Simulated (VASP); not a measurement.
# Which magnetic order does Pm take?, part 3 of 3

Is Pm a ferromagnet or an antiferromagnet at this level? The start is a computed cell from the Materials Project.

VASP 6.6.1, plane waves and PAW; the level of theory is named at each step.

So far. Step 2 (Magnetic order, start order fm, signs ++++): The largest moment at the end is 4.63 μB, and the cell's total moment is 21.34 μB. Step 3 (Magnetic order, start order AFM 1, signs ++--): The largest moment at the end is 4.62 μB, and the cell's total moment is 0.00 μB.

## Step 5: Magnetic order, start order ferri 3, signs +++- (continued)

Level of this step: PBE, spin-polarised, from moments of both signs; plane waves and PAW (Pm) (VASP).

OUTCAR, selected parts (step 5):

```text
  Total        0.1864939      0.1864939      1.1254142      0.0000000     -0.0000000      0.0000000
  in kB        2.1637227      2.1637227     13.0571759      0.0000000     -0.0000000      0.0000000
  external PRESSURE =       5.7948738 kB  Pullay stress =       0.0000000 kB

 POSITION                                       TOTAL-FORCE (eV/Angst)
 -----------------------------------------------------------------------------------
      1.83809      1.06122      8.84933         0.000000      0.000000     -0.081545
      0.00000      0.00000      5.89956        -0.000000      0.000000      0.000000
     -0.00000      2.12244      2.94978        -0.000000     -0.000000      0.081545
      0.00000      0.00000      0.00000        -0.000000      0.000000      0.000000
 -----------------------------------------------------------------------------------
    total drift:                               -0.000000      0.000000     -0.000000

  FREE ENERGIE OF THE ION-ELECTRON SYSTEM (eV)
  ---------------------------------------------------
  free  energy   TOTEN  =       -30.5374105561 eV

  energy  without entropy=      -30.4689772655  energy(sigma->0) =      -30.50319391

 magnetization (x)
# of ion       s       p       d       f       tot
--------------------------------------------------
    1       -0.005   0.020   0.158   4.334   4.507
    2       -0.001   0.034   0.243   4.417   4.693
    3       -0.005   0.020   0.158   4.334   4.507
    4        0.003  -0.024  -0.227  -4.389  -4.637
--------------------------------------------------
tot         -0.008   0.049   0.333   8.697   9.070

[... 2 parts as in an earlier step ...]

[... 1 further part left out ...]
[key lines of the parts left out:]
E-fermi :   5.8396
```

The largest moment at the end is 4.69 μB, and the cell's total moment is 10.21 μB.

## Step 6: The series together

Times are for 1 MPI rank of Intel Xeon 6975P-C (Granite Rapids), shared host. The series side by side:

```csv
no.,start order,energy at zero smearing (eV),"moment of the cell, from the last line of the log (μB)",time,memory (GiB)
1,fm,-30.44,21.34,10 min,0.3
2,afm 1,-30.41,0,5 min,0.3
3,ferri 3,-30.50,10.21,7.4 min,0.3
```

## Step 7: No spin polarisation

This step: PBE, no spin polarisation; plane waves and PAW (Pm) (VASP 6.6.1).

A run without spin shows what magnetism as such gains.

Contents of INCAR:

```
SYSTEM = Pm
PREC = Accurate
ENCUT = 410
EDIFF = 1E-06
NELM = 150
ISMEAR = 0
SIGMA = 0.05
LREAL = .FALSE.
ALGO = Normal
GGA = PE
NBANDS = 37
LASPH = .TRUE.
LORBIT = 11
LWAVE = .FALSE.
LCHARG = .FALSE.
AMIX = 0.2
BMIX = 1E-04
AMIX_MAG = 0.8
BMIX_MAG = 1E-04
```

Contents of POSCAR:

```
Pm
1.0
    3.6761810624      0.0000000000      0.0000000000
   -1.8380905312      3.1836661890      0.0000000000
    0.0000000000      0.0000000000     11.7991114600
Pm
4
Direct
    0.6666666667      0.3333333333      0.7500000000
    0.0000000000      0.0000000000      0.5000000000
    0.3333333333      0.6666666667      0.2500000000
    0.0000000000      0.0000000000      0.0000000000
```

Contents of KPOINTS:

```
Automatic mesh
0
Gamma
6 6 2
0 0 0
```

Potentials, in the order of the species: Pm (PBE family, release 64).

Started as:

```
$ mpirun -np 1 vasp_std
```

What it wrote:

```text
[... set-up lines as in an earlier step ...]
 entering main loop
       N       E                     dE             d eps       ncg     rms          rms(c)
DAV:   1     0.698210044352E+03    0.69821E+03   -0.20554E+04  1044   0.211E+03
DAV:   2     0.121659861251E+03   -0.57655E+03   -0.56615E+03  1372   0.463E+02
DAV:   3     0.184551954877E+01   -0.11981E+03   -0.11700E+03  1500   0.243E+02
DAV:   4    -0.181773922369E+02   -0.20023E+02   -0.19499E+02  1948   0.107E+02
[...]
DAV:   8    -0.287439000568E+02    0.10987E+03   -0.27531E+02  1428   0.121E+02    0.723E+01
DAV:   9    -0.250248157465E+02    0.37191E+01   -0.22702E+02  2000   0.455E+01    0.645E+01
DAV:  10    -0.282726090121E+02   -0.32478E+01   -0.55033E+01  2048   0.431E+01    0.557E+01
[... 130 further cycles ...]
DAV: 141    -0.186272689222E+02   -0.88656E-02   -0.68291E+00  2048   0.141E+01    0.423E+00
DAV: 142    -0.186174798639E+02    0.97891E-02   -0.68744E+00  2048   0.148E+01    0.603E+00
DAV: 143    -0.186278602510E+02   -0.10380E-01   -0.68466E+00  2048   0.141E+01    0.429E+00
DAV: 144    -0.186207362748E+02    0.71240E-02   -0.68874E+00  2048   0.148E+01    0.597E+00
[...]
DAV: 148    -0.186243285926E+02    0.83914E-02   -0.68528E+00  2048   0.148E+01    0.597E+00
DAV: 149    -0.186353208027E+02   -0.10992E-01   -0.66612E+00  2048   0.141E+01    0.436E+00
DAV: 150    -0.186295669592E+02    0.57538E-02   -0.68861E+00  2048   0.148E+01
 [... a notice as in an earlier step ...]

   1 F= -.18629567E+02 E0= -.18575094E+02  d E =-.108946E+00
```

It took 5.8 min on 1 MPI rank of Intel Xeon 6975P-C (Granite Rapids), shared host; peak memory 0.22 GiB.

From OUTCAR (step 7):

```text
 k-point     1 :       0.0000    0.0000    0.0000
  band No.  band energies     occupation
    ...
     27       5.6070      2.00000
     28       5.6077      2.00000
     29       5.6604      1.99919
     30       5.7198      1.90473
     31       5.7705      1.18519
     32       5.8466      0.05517
     33       5.8695      0.01025
     34       5.8714      0.00877
     35       5.8912      0.00147
     36       5.9262      0.00003
    ...

  Total        7.0628622      7.0628622      3.5699472      0.0000000      0.0000000      0.0000000
  in kB       81.9440823     81.9440823     41.4189092      0.0000000      0.0000000      0.0000000
  external PRESSURE =      68.4356912 kB  Pullay stress =       0.0000000 kB

 POSITION                                       TOTAL-FORCE (eV/Angst)
 -----------------------------------------------------------------------------------
      1.83809      1.06122      8.84933         0.000000     -0.000000      0.000000
      0.00000      0.00000      5.89956        -0.000000      0.000000     -0.000000
     -0.00000      2.12244      2.94978        -0.000000      0.000000      0.000000
      0.00000      0.00000      0.00000        -0.000000      0.000000     -0.000000
 -----------------------------------------------------------------------------------
    total drift:                               -0.000000      0.000000     -0.000000

  FREE ENERGIE OF THE ION-ELECTRON SYSTEM (eV)
  ---------------------------------------------------
  free  energy   TOTEN  =       -18.6295669592 eV

  energy  without entropy=      -18.5206209549  energy(sigma->0) =      -18.57509396

[... 8 parts as in an earlier step ...]

[... 11 further parts left out ...]
[key lines of the parts left out:]
E-fermi :   5.7788
```

The electronic loop did not meet EDIFF within NELM cycles, so this run is left out of the comparison.

## Step 8: Summary

This step: collinear magnetic orders, PBE; plane waves and PAW (VASP 6.6.1).

This step runs nothing: it gathers the runs above.

This step gave:

```yaml
mean_moment_in_the_lowest_run: 4.586 μB
```

Orders, by row:

```csv
order,signs,energy above the lowest (meV/magnetic atom),total moment (μB),mean moment on carriers (μB),gap on the mesh (eV),"signs at the end, of the atoms given a moment"
fm,++++,15.47,21.34,4.63,0,++++
afm 1,++--,23.13,0,4.608,0,++--
ferri 3,+++-,0,10.21,4.586,0,+++-
```

## Step 9: Summary of results

```
mean moment in the lowest run : 4.59 μB
```

The 4f electrons of Pm run in the valence without U or exact exchange, which tends to pin them at the Fermi level with wrong fillings; moments, orders and energies that hang on them are not reliable. The lowest run started as ferri 3 and holds 4.59 μB on average over the atoms that were given a moment; the next state, from fm, lies 15.5 meV a magnetic atom higher. It ends with the signs +++- and a net moment of 10.21 μB a cell: opposed moments that don't cancel. No couplings are given: pair constants of the nearest shells miss the energies by 9 meV a magnetic atom. On this k mesh the moments and energy differences of a metal are not converged, and no denser mesh was tried, so the order found is tentative. The order afm 2 ran without a converged result and may lie lower. No other collinear orders were tried, and their comparison leaves spin-orbit coupling out.

## Going back to the run that failed

The single point in step 7 didn't reach self-consistency in the 150 steps that NELM allowed. Late in its longest cycle it stood at:

```text
DAV: 148    -0.186243285926E+02    0.83914E-02   -0.68528E+00  2048   0.148E+01    0.597E+00
DAV: 149    -0.186353208027E+02   -0.10992E-01   -0.66612E+00  2048   0.141E+01    0.436E+00
DAV: 150    -0.186295669592E+02    0.57538E-02   -0.68861E+00  2048   0.148E+01
```

VASP says so:

```text
 -----------------------------------------------------------------------------
|                                                                             |
|           W    W    AA    RRRRR   N    N  II  N    N   GGGG   !!!           |
|           W    W   A  A   R    R  NN   N  II  NN   N  G    G  !!!           |
|           W    W  A    A  R    R  N N  N  II  N N  N  G       !!!           |
|           W WW W  AAAAAA  RRRRR   N  N N  II  N  N N  G  GGG   !            |
|           WW  WW  A    A  R   R   N   NN  II  N   NN  G    G                |
|           W    W  A    A  R    R  N    N  II  N    N   GGGG   !!!           |
|                                                                             |
|     The electronic self-consistency was not achieved in the given           |
|     number of steps (NELM). The forces and other quantities evaluated       |
|     might not be reliable so examine the results carefully. If you find     |
|     spurious results, we suggest increasing NELM, if you were close to      |
|     convergence or switching to a different ALGO or adjusting the           |
|     density mixing parameters otherwise.                                    |
|                                                                             |
 -----------------------------------------------------------------------------
```

The first run and the new tries:

| run | outcome | wall time |
| --- | --- | --- |
| first run | not converged after 150 cycles | 5.8 min |
| the same settings | not converged after 150 cycles | 3.9 min |
| more electronic steps | not converged after 400 cycles | 9.7 min |
| gentler mixing of the density and more electronic steps | stopped with an error | 7.6 min |
| direct minimisation of the orbitals in place of density mixing and more electronic steps | converged after 357 cycles | 9.3 min |

The first run was on 1 MPI rank of Intel Xeon 6975P-C (Granite Rapids), shared host. The new runs used another build of VASP 6.6.1, on 4 MPI ranks of AMD EPYC (Zen 3) in a virtual machine, shared host. The input that worked differs from the first in these lines:

```diff
-NELM = 150
+NELM = 400
-ALGO = Normal
+ALGO = All
+KPAR = 4
+ISEARCH = 1
```

KPAR shares the k points among the ranks. Started by `mpirun -np 4 vasp_std`, it ends with:

```text
CGA: 357    -0.178774824105E+02   -0.78283E-06   -0.78023E-06   518   0.288E-04  -0.134E-05
 gam= 0.149 g(H,U,f)=  0.125E-04 0.137E-04 0.265E-05 ort(H,U,f) = 0.486E-04-0.421E-04-0.783E-05
 gam= 0.149 trial= 0.039  step=  0.0269 mean=  0.0392
 final diagonalization occupied
   1 F= -.17877482E+02 E0= -.17808911E+02  d E =-.137142E+00
```

Among its results: energy -17.8089 eV; no gap; pressure -5.05 GPa.

[Lines on the potential files, build, host, timing and source positions are cut from VASP's logs without a mark.]

[Logs are printed without paths, hosts, clocks, repeated set-up lines and the standing remarks that a program may print on its own settings, such as how far it seeks lower states.]

[Hosts, paths, dates, database ids (printed as entryN), source tags and the programs' standing remarks are cut or masked in the printed files.]

[In band tables of VASP the shares of atoms and orbitals are scaled to a sum of 1 inside the atoms' spheres.]

[Runs that stopped without an error message from VASP are left out.]
